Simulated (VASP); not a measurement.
# WC (Fm-3m) in VASP: notebook

The runs below take WC through elastic constants, vibrations by perturbation theory, density of states, with PBEsol, LDA+U, LDA.

All numbers are computed with VASP 6.6.1; they aren't measurements. Logs are shortened: lines on timing, memory, paths and dates and some standing lists are left out, and cuts for length are marked.

## Step 1: The cell of the first run

It takes space group Fm-3m (No. 225, cubic). The conventional cell has a = 4.385 Å, b = 4.385 Å, c = 4.385 Å, α = 90.00°, β = 90.00°, γ = 90.00°. Within 2.9 Å of W (site symmetry m-3m) lie 6 C at 2.19 Å. Within 2.9 Å of C (site symmetry m-3m) lie 6 W at 2.19 Å.

## Step 2: Elastic constants, PBEsol

File INCAR:

```
SYSTEM = WC
  ALGO = Normal
  EDIFF = 1E-8
  ENCUT = 600
  GGA = PS
  IBRION = 6
  ISIF = 3
  ISMEAR = -1
  LASPH = .True.
  LCHARG = .False.
  LREAL = .False.
  LWAVE = .False.
  NBANDS = 16
  NELM = 80
  NFREE = 2
  NSW = 1
  POTIM = 0.015
  PREC = Accurate
  SIGMA = 0.05
```

File KPOINTS:

```
k-points
0
Gamma
  10 10 10
  0 0 0
```

File POSCAR:

```
WC
1.0
    0.0000000000      2.1926840000      2.1926840000
    2.1926840000      0.0000000000      2.1926840000
    2.1926840000      2.1926840000      0.0000000000
W C
1 1
Direct
    0.0000000000      0.0000000000      0.0000000000
    0.5000000000      0.5000000000      0.5000000000
```

Potentials or basis: VASP PAW PBE potentials, release 64 (W_sv, C).

The run is started by

```
cat potpaw_PBE.64/W_sv/POTCAR potpaw_PBE.64/C/POTCAR > POTCAR
mpirun -np 1 vasp_std > vasp.out
```

OUTCAR:

```text
SYSTEM = WC
   EDIFF = 1E-8
   ENCUT = 600
   GGA = PS
   IBRION = 6
   ISIF = 3
   ISMEAR = -1
   LASPH = .True.
   LREAL = .False.
   NELM = 80
   NFREE = 2
   NSW = 1
   POTIM = 0.015
   PREC = Accurate

 ion  position               nearest neighbor table
   1  0.000  0.000  0.000-   2 2.19   2 2.19   2 2.19   2 2.19   2 2.19   2 2.19
   2  0.500  0.500  0.500-   1 2.19   1 2.19   1 2.19   1 2.19   1 2.19   1 2.19

  LATTYP: Found a face centered cubic cell.
 ALAT       =     4.3853680000

  Lattice vectors:

 A1 = (   0.0000000000,   2.1926840000,   2.1926840000)
 A2 = (   2.1926840000,   0.0000000000,   2.1926840000)
 A3 = (   2.1926840000,   2.1926840000,   0.0000000000)

Analysis of symmetry for initial positions (statically):
=====================================================================
 Subroutine PRICEL returns:
 Original cell was already a primitive cell.

 Routine SETGRP: Setting up the symmetry group for a
 face centered cubic supercell.

 Subroutine GETGRP returns: Found 48 space group operations
 (whereof 48 operations were pure point group operations)
 out of a pool of 48 trial point group operations.

The static configuration has the point symmetry O_h .

Analysis of symmetry for dynamics (positions and initial velocities):
=====================================================================
 Subroutine PRICEL returns:
 Original cell was already a primitive cell.

 Routine SETGRP: Setting up the symmetry group for a
 face centered cubic supercell.

 Subroutine GETGRP returns: Found 48 space group operations
 (whereof 48 operations were pure point group operations)
 out of a pool of 48 trial point group operations.

The dynamic configuration has the point symmetry O_h .

 Subroutine INISYM returns: Found 48 space group operations
 (whereof 48 operations are pure point group operations),
 and found     1 'primitive' translations

[... 341 lines left out ...]

 k-point     1 :       0.0000    0.0000    0.0000
  band No.  band energies     occupation
      1     -63.1164      2.00000
      2     -27.1132      2.00000
      3     -27.1132      2.00000
      4     -27.1132      2.00000
      5      -3.5288      2.00000
      6       9.4856      2.00000
[... 433 lines left out ...]
      3     -27.2914      2.00000
      4     -27.2735      2.00000
      5      -1.0590      2.00000
      6       5.1888      2.00000
[... 8 lines left out ...]
     15      23.9677      0.00000
     16      27.6344      0.00000

 [... further k-points ...]
[... 5 lines left out ...]
  --------------------------------------------------------------------------------------
  -------------------------------------------------------------------------------------
  Total       -1.2121047     -1.2265298     -1.2265298      0.0000000     -0.0000000     -0.0000000
  in kB      -92.1069904    -93.2031382    -93.2031382      0.0000000     -0.0000000     -0.0000000
  external PRESSURE =     -92.8377556 kB  Pullay stress =       0.0000000 kB
[... 17 lines left out ...]
  FREE ENERGIE OF THE ION-ELECTRON SYSTEM (eV)
  ---------------------------------------------------
  free  energy   TOTEN  =       -22.9999684202 eV

  energy  without entropy=      -22.9935755828  energy(sigma->0) =      -22.99677200

 INTERNAL STRAIN TENSORS FROM STRAINED CELLS
 ============================================

 INTERNAL STRAIN TENSOR FOR ION    1 for displacements in x,y,z  (eV/Angst):
          X           Y           Z          XY          YZ          ZX
  --------------------------------------------------------------------------------
  x     0.00000    -0.00000     0.00000     0.00000     0.00000     0.00000
  y    -0.00000     0.00000     0.00000    -0.00000    -0.00000     0.00000
  z     0.00000     0.00000     0.00000     0.00000     0.00000     0.00000

 INTERNAL STRAIN TENSORS FROM DISPLACED ATOMS
 ============================================

 INTERNAL STRAIN TENSOR FOR ION    1 for displacements in x,y,z  (eV/Angst):
          X           Y           Z          XY          YZ          ZX
  --------------------------------------------------------------------------------
  x     0.00000     0.00000     0.00000     0.00000     0.00000     0.00000
  y     0.00000     0.00000     0.00000     0.00000     0.00000     0.00000
  z     0.00000     0.00000     0.00000     0.00000     0.00000     0.00000

 INTERNAL STRAIN TENSOR FOR ION    2 for displacements in x,y,z  (eV/Angst):
          X           Y           Z          XY          YZ          ZX
  --------------------------------------------------------------------------------
  x     0.00000     0.00000     0.00000     0.00000     0.00000     0.00000
  y     0.00000     0.00000     0.00000     0.00000     0.00000     0.00000
  z     0.00000     0.00000     0.00000     0.00000     0.00000     0.00000

 Eigenvectors and eigenvalues of the dynamical matrix
 ----------------------------------------------------

   1 f  =   12.340514 THz    77.537737 2PiTHz  411.635243 cm-1    51.036243 meV
             X         Y         Z           dx          dy          dz
      0.000000  0.000000  0.000000     0.000000    0.000000   -0.247690
      2.192684  2.192684  2.192684     0.000000    0.000000    0.968839
[... 21 lines left out ...]
   6 f/i=    0.000673 THz     0.004228 2PiTHz    0.022445 cm-1     0.002783 meV
             X         Y         Z           dx          dy          dz
      0.000000  0.000000  0.000000    -0.131980   -0.004427   -0.959798
      2.192684  2.192684  2.192684    -0.033742   -0.001132   -0.245378

--------------------------------------------------------------------------------------------------------

 ELASTIC MODULI CONTR FROM IONIC RELAXATION (kBar)
 Direction    XX          YY          ZZ          XY          YZ          ZX
 --------------------------------------------------------------------------------
 XX           0.0000      0.0000      0.0000      0.0000      0.0000      0.0000
 YY           0.0000      0.0000      0.0000      0.0000      0.0000      0.0000
 ZZ           0.0000      0.0000      0.0000      0.0000      0.0000      0.0000
 XY           0.0000      0.0000      0.0000      0.0000      0.0000      0.0000
 YZ           0.0000      0.0000      0.0000      0.0000      0.0000      0.0000
 ZX           0.0000      0.0000      0.0000      0.0000      0.0000      0.0000
 --------------------------------------------------------------------------------

 TOTAL ELASTIC MODULI (kBar)
 Direction    XX          YY          ZZ          XY          YZ          ZX
 --------------------------------------------------------------------------------
 XX        7448.8021   1667.9406   1667.9406     -0.0000     -0.0000      0.0000
 YY        1667.9406   7448.8021   1667.9406     -0.0000     -0.0000      0.0000
 ZZ        1667.9406   1667.9406   7448.8021     -0.0000     -0.0000      0.0000
 XY          -0.0000     -0.0000     -0.0000   1715.3558      0.0000      0.0000
 YZ          -0.0000     -0.0000     -0.0000      0.0000   1715.3558      0.0000
 ZX           0.0000      0.0000      0.0000      0.0000      0.0000   1715.3558
 --------------------------------------------------------------------------------
```

OSZICAR:

```text
N       E                     dE             d eps       ncg     rms          rms(c)
DAV:   1     0.114964312184E+03    0.11496E+03   -0.10133E+04  1512   0.138E+03
DAV:   2    -0.229303767350E+02   -0.13789E+03   -0.13321E+03  1880   0.357E+02
DAV:   3    -0.262765336765E+02   -0.33462E+01   -0.33368E+01  1568   0.516E+01
DAV:   4    -0.262925842547E+02   -0.16051E-01   -0.16049E-01  2016   0.411E+00
[... 189 lines left out ...]
DAV:   3    -0.229999585585E+02    0.48675E-03   -0.11743E-03  3616   0.273E-01    0.238E-02
DAV:   4    -0.229999689330E+02   -0.10375E-04   -0.13135E-04  3808   0.942E-02    0.155E-02
DAV:   5    -0.229999684474E+02    0.48560E-06   -0.22292E-06  4048   0.244E-02    0.299E-03
DAV:   6    -0.229999684271E+02    0.20322E-07   -0.19057E-07  3680   0.490E-03    0.109E-03
DAV:   7    -0.229999684202E+02    0.68517E-08   -0.20094E-08  3560   0.212E-03
  17 F= -.22999968E+02 E0= -.22996772E+02  d E =-.639284E-02
```

It took 7.8 min on 1 thread of AMD EPYC 9R45 (Zen 5), shared host; peak memory 0.32 GiB.

Results:

```
Elastic constants C11, C12, C44                         : 736, 157, 172 GPa
Voigt bulk modulus                                      : 350 GPa
Highest phonon frequency at Γ, LO-TO splitting left out : 412 cm⁻¹
```

Phonon frequencies in cm⁻¹ (negative: imaginary):
| q point | frequencies |
| --- | --- |
| (0.000, 0.000, 0.000) | 0 0 0 412 412 412 |

Elastic tensor in Voigt notation (GPa, in the Cartesian axes of the cell as first typed):
```
736 157 157   0   0   0
157 736 157   0   0   0
157 157 736   0   0   0
  0   0   0 172   0   0
  0   0   0   0 172   0
  0   0   0   0   0 172
```

Clamped-ion elastic tensor (GPa):
```
736 157 157   0   0   0
157 736 157   0   0   0
157 157 736   0   0   0
  0   0   0 172   0   0
  0   0   0   0 172   0
  0   0   0   0   0 172
```

Note on the elastic constants: the cell is under a tension of 9.3 GPa (a pressure of −9.3 GPa), the mean of the first three numbers on the first "in kB" line of OUTCAR. That line isn't among those quoted here. VASP's IBRION = 6 tables leave the pressure out of the nine constants of the upper-left block (C11, C12, …, C33). This is a convention, and it matters only for a stressed cell: the moduli and the test of stability need the slopes of stress against strain, which include it. So 9.3 GPa was taken from those nine, and the others, such as C44, are unchanged. That makes C11 736 GPa in place of 745, and the Voigt bulk modulus 350 GPa in place of 359. The table in the OUTCAR excerpt is as VASP printed it.

Caveat: the cell is under stress, which shifts elastic constants; the PAW data sets were made with another functional, which shifts forces and pressure a little; spin-orbit coupling is left out, which moves the levels of the heavy elements.

## Step 3: Vibrations by perturbation theory, PBEsol

File INCAR:

```
PREC = Accurate
ENCUT = 600
EDIFF = 1E-8
ISMEAR = -1
SIGMA = 0.05
LREAL = False
LASPH = True
NELM = 120
ALGO = Normal
ISIF = 2
LWAVE = False
LCHARG = True
GGA = PS
IBRION = 8
NSW = 1
GGA_COMPAT = False
```

File KPOINTS:

```
regular mesh
0
Gamma
  10 10 10
```

POSCAR is that of step 2.

Potentials or basis: VASP PAW PBE potentials, release 64 (W_sv, C).

The run is started by

```
cat potpaw_PBE.64/W_sv/POTCAR potpaw_PBE.64/C/POTCAR > POTCAR
mpirun -np 1 vasp_std > vasp.out
```

OUTCAR:

```text
PREC = Accurate
   ENCUT = 600
   EDIFF = 1E-8
   ISMEAR = -1
   LREAL = False
   LASPH = True
   NELM = 120
   ISIF = 2
   GGA = PS
   IBRION = 8
   NSW = 1

 ion  position               nearest neighbor table
   1  0.000  0.000  0.000-   2 2.19   2 2.19   2 2.19   2 2.19   2 2.19   2 2.19
   2  0.500  0.500  0.500-   1 2.19   1 2.19   1 2.19   1 2.19   1 2.19   1 2.19

  LATTYP: Found a face centered cubic cell.
 ALAT       =     4.3853680000

  Lattice vectors:

 A1 = (   0.0000000000,   2.1926840000,   2.1926840000)
 A2 = (   2.1926840000,   0.0000000000,   2.1926840000)
 A3 = (   2.1926840000,   2.1926840000,   0.0000000000)

Analysis of symmetry for initial positions (statically):
=====================================================================
 Subroutine PRICEL returns:
 Original cell was already a primitive cell.

 Routine SETGRP: Setting up the symmetry group for a
 face centered cubic supercell.
[... 612 lines left out ...]

 INTERNAL STRAIN TENSOR  FOR ION    2  DIRECTION 1   (eV/Angst):
 -----------------------------------------------------------------------------
    -0.00017 -0.00000 -0.00000
    -0.00000  0.00402  0.00000
     0.00000  0.00000  0.00402

 INTERNAL STRAIN TENSOR FOR ION    2 for displacements in x,y,z  (eV/Angst):
          X           Y           Z          XY          YZ          ZX
  --------------------------------------------------------------------------------
  x     0.00000     0.00000     0.00000     0.00000     0.00000     0.00000
  y     0.00000     0.00000     0.00000     0.00000     0.00000     0.00000
  z     0.00000     0.00000     0.00000     0.00000     0.00000     0.00000

 SECOND DERIVATIVES (NOT SYMMETRIZED)
 ------------------------------------
               1X          1Y          1Z          2X          2Y          2Z
  1X    -7.081879    0.000000    0.000000    7.081879    0.000000    0.000000
  1Y     0.000000   -7.081879    0.000000    0.000000    7.081879    0.000000
  1Z     0.000000    0.000000   -7.081879    0.000000    0.000000    7.081879
  2X     7.077507    0.000000    0.000000   -7.077507    0.000000    0.000000
  2Y     0.000000    7.077507    0.000000    0.000000   -7.077507    0.000000
  2Z     0.000000    0.000000    7.077507    0.000000    0.000000   -7.077507

 Eigenvectors and eigenvalues of the dynamical matrix
 ----------------------------------------------------

   1 f  =   12.386588 THz    77.827228 2PiTHz  413.172104 cm-1    51.226789 meV
             X         Y         Z           dx          dy          dz
      0.000000  0.000000  0.000000     0.000000    0.247709    0.000000
      2.192684  2.192684  2.192684     0.000000   -0.968835    0.000000
[... 21 lines left out ...]
   6 f/i=    0.000918 THz     0.005767 2PiTHz    0.030618 cm-1     0.003796 meV
             X         Y         Z           dx          dy          dz
      0.000000  0.000000  0.000000     0.000000   -0.968835    0.000000
      2.192684  2.192684  2.192684     0.000000   -0.247709    0.000000

--------------------------------------------------------------------------------------------------------

 ELASTIC MODULI CONTR FROM IONIC RELAXATION (kBar)
 Direction    XX          YY          ZZ          XY          YZ          ZX
 --------------------------------------------------------------------------------
 XX           0.0000      0.0000      0.0000      0.0000      0.0000      0.0000
 YY           0.0000      0.0000      0.0000      0.0000      0.0000      0.0000
 ZZ           0.0000      0.0000      0.0000      0.0000      0.0000      0.0000
 XY           0.0000      0.0000      0.0000      0.0000      0.0000      0.0000
 YZ           0.0000      0.0000      0.0000      0.0000      0.0000      0.0000
 ZX           0.0000      0.0000      0.0000      0.0000      0.0000      0.0000
 --------------------------------------------------------------------------------
```

Wall time 3 min (1 thread of AMD EPYC 7R13 (Zen 3), shared host); peak memory 0.21 GiB.

What came out:

- Highest phonon frequency at Γ, LO-TO splitting left out: 413 cm⁻¹

Phonon frequencies in cm⁻¹ (negative: imaginary):
| q point | frequencies |
| --- | --- |
| (0.000, 0.000, 0.000) | 0 0 0 413 413 413 |

Caveat: the cell wasn't relaxed at this level first, which shifts response properties; the PAW data sets were made with another functional, which shifts forces and pressure a little; spin-orbit coupling is left out, which moves the levels of the heavy elements.

## Step 4: Elastic constants, PBEsol

File INCAR:

```
PREC = Accurate
ENCUT = 600
EDIFF = 1E-8
ISMEAR = -1
SIGMA = 0.05
LREAL = F
LASPH = T
NELM = 120
ALGO = Normal
ISIF = 3
LWAVE = F
LCHARG = T
GGA = PS
IBRION = 6
NFREE = 2
POTIM = 0.015
NSW = 1
GGA_COMPAT = F
```

File KPOINTS:

```
Automatic mesh
0
Gamma
  8 8 8
```

POSCAR is that of step 3.

The run is started by

```
cat potpaw_PBE.64/W_sv/POTCAR potpaw_PBE.64/C/POTCAR > POTCAR
mpirun -np 1 vasp_std > vasp.out
```

Wall time 6.8 min (1 thread of AMD EPYC 7R13 (Zen 3), shared host); peak memory 0.22 GiB.

It converged, with:

| Quantity | Value |
| --- | --- |
| Elastic constants C11, C12, C44 | 640, 205, 29 GPa |
| Voigt bulk modulus | 350 GPa |
| Highest phonon frequency at Γ, LO-TO splitting left out | 390 cm⁻¹ |

Phonon frequencies in cm⁻¹ (negative: imaginary):
```csv
q point,frequencies
"(0.000, 0.000, 0.000)",0 0 0 390 390 390
```

Elastic tensor in Voigt notation (GPa, in the Cartesian axes of the cell as first typed):
```
640 205 205   0   0   0
205 640 205   0   0   0
205 205 640   0   0   0
  0   0   0  29   0   0
  0   0   0   0  29   0
  0   0   0   0   0  29
```

Clamped-ion elastic tensor (GPa):
```
640 205 205   0   0   0
205 640 205   0   0   0
205 205 640   0   0   0
  0   0   0  29   0   0
  0   0   0   0  29   0
  0   0   0   0   0  29
```

Note on the elastic constants: here the cell is under a tension of 8.9 GPa (a pressure of −8.9 GPa), so 8.9 GPa was taken from the nine constants of the upper-left block (C11, C12, …, C33). That makes C11 640 GPa in place of 649, and the Voigt bulk modulus 350 GPa in place of 359.

Caveat: the cell is under stress, which shifts elastic constants; the PAW data sets were made with another functional, which shifts forces and pressure a little; spin-orbit coupling is left out, which moves the levels of the heavy elements.

(Part 1 of 2 ends here.)

Checking the settings:

There is a warning in the output of some of the VASP runs behind these results:

```
Your highest band is occupied at some k-points! Unless you are
performing a calculation for an insulator or semiconductor, without
unoccupied bands, you have included TOO FEW BANDS!! Please increase
the parameter NBANDS in file INCAR to ensure that the highest band
is unoccupied at all k-points. It is always recommended to include
a few unoccupied bands to accelerate the convergence of
molecular-dynamics runs (even for insulators or semiconductors),
since the presence of unoccupied bands improves wavefunction
prediction and helps to suppress 'band-crossings'.
```

With so few bands the highest one wasn't always empty. A run without an empty band can't tell whether further states should be occupied, and if they should, its results are off.

Each run in the table below was done again with the change shown and all else as before. The warning no longer appears. No other runs are compared here.

| run | change | quantity | first run | second run |
| --- | --- | --- | --- | --- |
| WC, PBEsol, 8×8×8 mesh | NBANDS default → 19 | highest mode of the calculated cell (cm⁻¹) | 390 | 390 |
| WC, PBEsol, 10×10×10 mesh | NBANDS default → 19 | highest mode of the calculated cell (cm⁻¹) | 413 | 413 |

The values in the table hardly move, which could only be known by checking.

All runs used VASP 6.6.1, the later ones in a build with local bug fixes. The second runs took 89 s to 224 s each on one core of an Intel Xeon, on a shared host.
